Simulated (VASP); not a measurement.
# A VASP study of SmY (PBEsol + D3(BJ)): structure first, properties next, part 3 of 6

What structure does SmY take at this level, and what are its properties? The cell is invented: it takes the structure of COD entry 2310227, HoIn (space group 221 there), with all of its atoms replaced by other elements, volume scaled by an estimate. It may not be a known or stable phase. Left out of this account: at least 1 further run (elastic: elastic constants of a metal on too coarse a mesh).

VASP 6.6.1, plane waves and PAW; the level of theory is named at each step.

Still holding for the runs below: The magnetic state follows from one typed start and may not be the lowest. The k-mesh is coarse for a metal. Without U or exact exchange f electrons of an open shell on Sm come out too delocalised, which can shrink the cell and pin f bands at the Fermi level.

So far, moment of the cell, from the last line of the log (μB): step 3 (second relaxation) 6.42. The relaxed cell has a = 3.896 Å (conventional setting).

The structure was built from a prototype and need not be the compound's stable phase.

**4. Density, ELF and potential (PBEsol + D3(BJ))**

Level of this step: PBEsol with D3(BJ), spin-polarised from a ferromagnetic start (one magnetic atom a cell); plane waves and PAW (Sm, Y_sv); invented cell (VASP).

A single point on the relaxed cell gives a clean self-consistent state, with density, ELF and potential written out.

Contents of INCAR:

```
SYSTEM = SmY
PREC = Accurate
ENCUT = 450
EDIFF = 1E-06
NELM = 100
ISMEAR = 1
SIGMA = 0.2
LREAL = .FALSE.
ALGO = Normal
GGA = PS
IVDW = 12
ISPIN = 2
MAGMOM = 5 0
LMAXMIX = 6
LORBIT = 11
LWAVE = .FALSE.
LCHARG = .TRUE.
ISIF = 2
LELF = .TRUE.
LVHAR = .TRUE.
```

Contents of POSCAR:

```
SmY
1.0
    3.8959839457      0.0000000000      0.0000000000
    0.0000000000      3.8959839457      0.0000000000
    0.0000000000      0.0000000000      3.8959839457
Sm Y
1 1
Direct
    0.0000000000      0.0000000000      0.0000000000
    0.5000000000      0.5000000000      0.5000000000
```

Contents of KPOINTS:

```
Automatic mesh
0
Gamma
5 5 5
0 0 0
```

Potentials, in the order of the species: Sm and Y_sv (PBE family, release 64).

On the command line:

```console
$ mpirun -np 1 vasp_std
```

Output:

```text
[... set-up lines as in an earlier step ...]
 entering main loop
       N       E                     dE             d eps       ncg     rms          rms(c)
DAV:   1     0.166334172191E+03    0.16633E+03   -0.10378E+04   996   0.447E+03
DAV:   2     0.108816491170E+02   -0.15545E+03   -0.14636E+03  1064   0.436E+02
DAV:   3    -0.121265497912E+02   -0.23008E+02   -0.22068E+02  1364   0.139E+02
DAV:   4    -0.147158275326E+02   -0.25893E+01   -0.25012E+01  1600   0.365E+01
DAV:   5    -0.149287564088E+02   -0.21293E+00   -0.20858E+00  1412   0.980E+00    0.374E+01
DAV:   6    -0.172547534582E+02   -0.23260E+01   -0.48788E+00  1300   0.410E+01    0.241E+01
DAV:   7    -0.287456039337E+02   -0.11491E+02   -0.54684E+01  1324   0.917E+01    0.929E+01
DAV:   8    -0.185371357036E+02    0.10208E+02   -0.51049E+00  1280   0.310E+01    0.576E+01
DAV:   9    -0.161230378994E+02    0.24141E+01   -0.61004E+00  1400   0.263E+01    0.226E+01
DAV:  10    -0.160476182336E+02    0.75420E-01   -0.10280E+00  1556   0.111E+01    0.200E+01
DAV:  11    -0.161685314915E+02   -0.12091E+00   -0.35228E-01  1356   0.614E+00    0.183E+01
DAV:  12    -0.161558350903E+02    0.12696E-01   -0.53863E-02  1472   0.401E+00    0.149E+01
DAV:  13    -0.161828070306E+02   -0.26972E-01   -0.23225E-01  1384   0.806E+00    0.931E+00
DAV:  14    -0.161621617910E+02    0.20645E-01   -0.59957E-02  1396   0.416E+00    0.588E+00
DAV:  15    -0.161375822299E+02    0.24580E-01   -0.63097E-02  1396   0.486E+00    0.210E+00
DAV:  16    -0.161483817285E+02   -0.10799E-01   -0.27685E-02  1476   0.300E+00    0.879E-01
DAV:  17    -0.161492060188E+02   -0.82429E-03   -0.10183E-03  1464   0.539E-01    0.825E-01
DAV:  18    -0.161516454284E+02   -0.24394E-02   -0.96018E-03  1512   0.237E-01    0.136E+00
DAV:  19    -0.161516091036E+02    0.36325E-04   -0.69905E-03  1336   0.380E-01    0.860E-01
DAV:  20    -0.161515639004E+02    0.45203E-04   -0.28848E-03  1424   0.265E-01    0.420E-01
DAV:  21    -0.161515325796E+02    0.31321E-04   -0.29804E-04  1516   0.124E-01    0.201E-01
DAV:  22    -0.161515402644E+02   -0.76848E-05   -0.14234E-04  1216   0.726E-02    0.894E-02
DAV:  23    -0.161515450175E+02   -0.47531E-05   -0.29377E-05  1364   0.654E-02    0.265E-02
DAV:  24    -0.161515461390E+02   -0.11216E-05   -0.85913E-06  1048   0.395E-02    0.302E-02
DAV:  25    -0.161515481500E+02   -0.20110E-05   -0.73791E-06  1016   0.560E-02    0.556E-02
DAV:  26    -0.161515465226E+02    0.16274E-05   -0.10022E-06   792   0.235E-02    0.242E-02
DAV:  27    -0.161515463802E+02    0.14242E-06   -0.22185E-07   620   0.102E-02
   1 F= -.17082973E+02 E0= -.17083941E+02  d E =0.290534E-02  mag=     6.4221
```

The job ended after 21 s (1 MPI rank of Intel Xeon 6975P-C (Granite Rapids), shared host; peak memory 0.2 GiB).

From OUTCAR (step 4):

```text
  LATTYP: Found a simple cubic cell.
 ALAT       =     3.8959839457

The static configuration has the point symmetry O_h .

 Found     10 irreducible k-points:

   NELECT =      27.0000    total number of electrons

 E-fermi :   3.5418

 spin component 1
 k-point     1 :       0.0000    0.0000    0.0000
  band No.  band energies     occupation
    ...
     14       3.4074      0.94986
     15       3.4074      0.94986
     16       3.4317      0.89672
     17       3.4317      0.89672
     18       3.4317      0.89672
     19       5.3278     -0.00000
     20       5.3278     -0.00000

 k-point     2 :       0.2000    0.0000    0.0000
  band No.  band energies     occupation
    ...
     14       3.3691      1.00463
     15       3.3691      1.00463
     16       3.4515      0.84253
     17       3.4515      0.84253
     18       3.4527      0.83873
     19       5.2774     -0.00000
     20       5.2774     -0.00000

 k-point     3 :       0.4000    0.0000    0.0000
  band No.  band energies     occupation
    ...
     13       3.2948      1.03544
     14       3.2948      1.03544
     15       3.2972      1.03546
     16       3.5132      0.61976
     17       3.5132      0.61976
     18       3.6323      0.15726
     19       4.9622     -0.00000
     20       5.4141     -0.00000

 k-point     4 :       0.2000    0.2000    0.0000
  band No.  band energies     occupation
    ...
     14       3.3792      0.99332
     15       3.4098      0.94514
     16       3.4174      0.92975
     17       3.4263      0.90963
     18       3.5220      0.58364
     19       4.6478     -0.00000
     20       4.9070     -0.00000

 Edisp (eV)   -0.93143

  Total      -0.03369    -0.03369    -0.03369     0.00000    -0.00000     0.00000
  in kB      -0.91272    -0.91272    -0.91272     0.00000    -0.00000     0.00000
  external pressure =       -0.91 kB  Pullay stress =        0.00 kB

  energy-cutoff  :      450.00
  volume of cell :       59.14
      direct lattice vectors                 reciprocal lattice vectors
     3.895983946  0.000000000  0.000000000     0.256674569  0.000000000  0.000000000
     0.000000000  3.895983946  0.000000000     0.000000000  0.256674569  0.000000000
     0.000000000  0.000000000  3.895983946     0.000000000  0.000000000  0.256674569

 POSITION                                       TOTAL-FORCE (eV/Angst)
 -----------------------------------------------------------------------------------
      0.00000      0.00000      0.00000         0.000000      0.000000      0.000000
      1.94799      1.94799      1.94799         0.000000      0.000000      0.000000
 -----------------------------------------------------------------------------------
    total drift:                               -0.000000      0.000000      0.000000

  FREE ENERGIE OF THE ION-ELECTRON SYSTEM (eV)
  ---------------------------------------------------
  free  energy   TOTEN  =       -17.0829726824 eV

  energy  without entropy=      -17.0858780191  energy(sigma->0) =      -17.08394113

 total charge
# of ion       s       p       d       f       tot
--------------------------------------------------
    1        2.080   5.567   0.539   5.480  13.667
    2        2.319   6.214   1.027   0.011   9.571
--------------------------------------------------
tot          4.399  11.782   1.566   5.492  23.238

 magnetization (x)
# of ion       s       p       d       f       tot
--------------------------------------------------
    1       -0.006  -0.061   0.169   5.458   5.560
    2        0.002   0.081   0.155   0.005   0.242
--------------------------------------------------
tot         -0.004   0.020   0.324   5.463   5.802

[... 5 parts as in an earlier step ...]

[... 10 further parts left out ...]
```

With spin, VASP writes an ELF for each channel.

Numbers from this step:

| Item | Value |
| --- | --- |
| SCF cycles | 27 |
| Fermi energy | 3.542 eV |
| pressure | -0.09127 GPa |
| moment of the cell, from the last line of the log | 6.422 μB |

Valence electrons inside each PAW sphere by angular momentum. Sphere charges, by row:

| atom | s (e) | p (e) | d (e) | f (e) | tot (e) |
| --- | --- | --- | --- | --- | --- |
| Sm1 | 2.08 | 5.567 | 0.539 | 5.48 | 13.67 |
| Y2 | 2.319 | 6.214 | 1.027 | 0.011 | 9.571 |

Spin density in the ac plane at fractional y = 0.000, with atoms of Sm within 0.2 Å of it.

Ten even steps from '0' (0.0 e/Å³) to '9' (8.4 e/Å³), each cell a mean:
```
85100000000026
32000000000012
00000000000000
00000000000000
00000000000000
00000000000000
00000000000000
00000000000000
00000000000000
00000000000000
00000000000000
21000000000001
64100000000025
96200000000038
```
Columns run along a (3.9 Å), rows up along c (3.9 Å). Atoms in or near the plane, at fractional coordinates: Sm at (0.00, 0.00).

Electrostatic potential energy in the ac plane at fractional y = 0.000, with atoms of Sm within 0.2 Å of it. With pseudopotentials it is smooth inside the atoms' cores, unlike the true potential.

Ten even steps from '_' (-17 eV) to '@' (2 eV), each cell a mean:
```
____..::++%%@@@@@@##==..____
____..--**%%@@@@@@##++::..__
....--++##@@@@@@@@%%**==::..
--==++##%%@@@@@@@@@@%%**++==
####%%%%@@@@@@@@@@@@@@%%####
@@@@@@@@@@@@@@@@@@@@@@@@@@@@
@@@@@@@@@@@@@@@@@@@@@@@@@@@@
@@@@@@@@@@@@@@@@@@@@@@@@@@@@
%%%%%%@@@@@@@@@@@@@@@@@@%%%%
==++**##%%@@@@@@@@@@%%##**++
::::--++##@@@@@@@@%%##++--::
__....--**%%@@@@@@%%++--....
____..::++%%@@@@@@##==..____
______::==%%@@@@@@##--..____
```
Columns run along a (3.9 Å; values clipped at the 3rd and 97th percentile), rows up along c (3.9 Å). Atoms in or near the plane, at fractional coordinates: Sm at (0.00, 0.00).

Valence density in the ac plane at fractional y = 0.000, with atoms of Sm within 0.2 Å of it. It is the smooth field of the valence electrons, not physical close to the nuclei.

Ten even steps from '0' (0.1 e/Å³) to '9' (8.0 e/Å³), each cell a mean:
```
97410000000258
65200000000135
21000000000012
00000000000000
00000000000000
00000000000000
00000000000000
00000000000000
00000000000000
00000000000000
11000000000001
53100000000024
87310000000157
98510000000269
```
Columns run along a (3.9 Å), rows up along c (3.9 Å). Atoms in or near the plane, at fractional coordinates: Sm at (0.00, 0.00).

In this run the pressure is -0.09 GPa, small enough to go on; single stress components reach 0.09 GPa.

**A check: too few bands and LASPH was left off**

The run discussed here is from another part, so its input isn't shown above.

The log of the cell relaxation of SmY at PBEsol with D3(BJ) with 33.17 Å³ of cell an atom has this warning:

```text
 -----------------------------------------------------------------------------
|                                                                             |
|               ----> ADVICE to this user running VASP <----                  |
|                                                                             |
|     Your highest band is occupied at some k-points! Unless you are          |
|     performing a calculation for an insulator or semiconductor, without     |
|     unoccupied bands, you have included TOO FEW BANDS!! Please increase     |
|     the parameter NBANDS in file INCAR to ensure that the highest band      |
|     is unoccupied at all k-points. It is always recommended to include      |
|     a few unoccupied bands to accelerate the convergence of                 |
|     molecular-dynamics runs (even for insulators or semiconductors),        |
|     since the presence of unoccupied bands improves wavefunction            |
|     prediction and helps to suppress 'band-crossings'.                      |
|                                                                             |
 -----------------------------------------------------------------------------
```

With 20 bands, the top one holds electrons at some k points. With no empty band above it, the run can't tell whether further states should hold some too. If they should, the Fermi level and all that follows from it are off.

The input of the same run doesn't set LASPH, which is off by default. Inside the PAW spheres, exchange and correlation then miss part of what the density's non-spherical shape contributes. That usually matters most for d and f shells, such as those of Sm and Y, and VASP doesn't warn of it.

The rerun has more bands and turns LASPH on. Changes to INCAR:

```diff
+KPAR = 2
+NBANDS = 40
+LASPH = .TRUE.
```

KPAR shares the k points among the ranks. The runs side by side:

| run | bands | LASPH | moment of the cell (μB) | wall time |
| --- | --- | --- | --- | --- |
| first run | 20 | off | 6.420 | 1.8 min |
| test | 32 | on | 6.416 | 4 min |
| rerun | 40 | on | 6.414 | 4.1 min |

The last step of the series changes these results by at most 0.003 μB, which is about how well the rerun is converged in these settings. The warning on the bands is gone from the rerun's log. The first run was on 1 MPI rank of Intel Xeon 6975P-C (Granite Rapids), shared host. The new runs used another build of VASP 6.6.1, on 2 MPI ranks of AMD EPYC (Zen 4) in a virtual machine, shared host.

The moment of the cell goes from 6.420 to 6.414 μB (-0.1 %). The other numbers above are still those of the first settings.

[end of part 3 of 6]

[Lines on the potential files, build, host, timing and source positions are cut from VASP's logs without a mark.]

[Logs are printed without paths, hosts, clocks, repeated set-up lines and the standing remarks that a program may print on its own settings, such as how far it seeks lower states.]

[Hosts, paths, dates, database ids (printed as entryN), source tags and the programs' standing remarks are cut or masked in the printed files.]

[In band tables of VASP the shares of atoms and orbitals are scaled to a sum of 1 inside the atoms' spheres.]
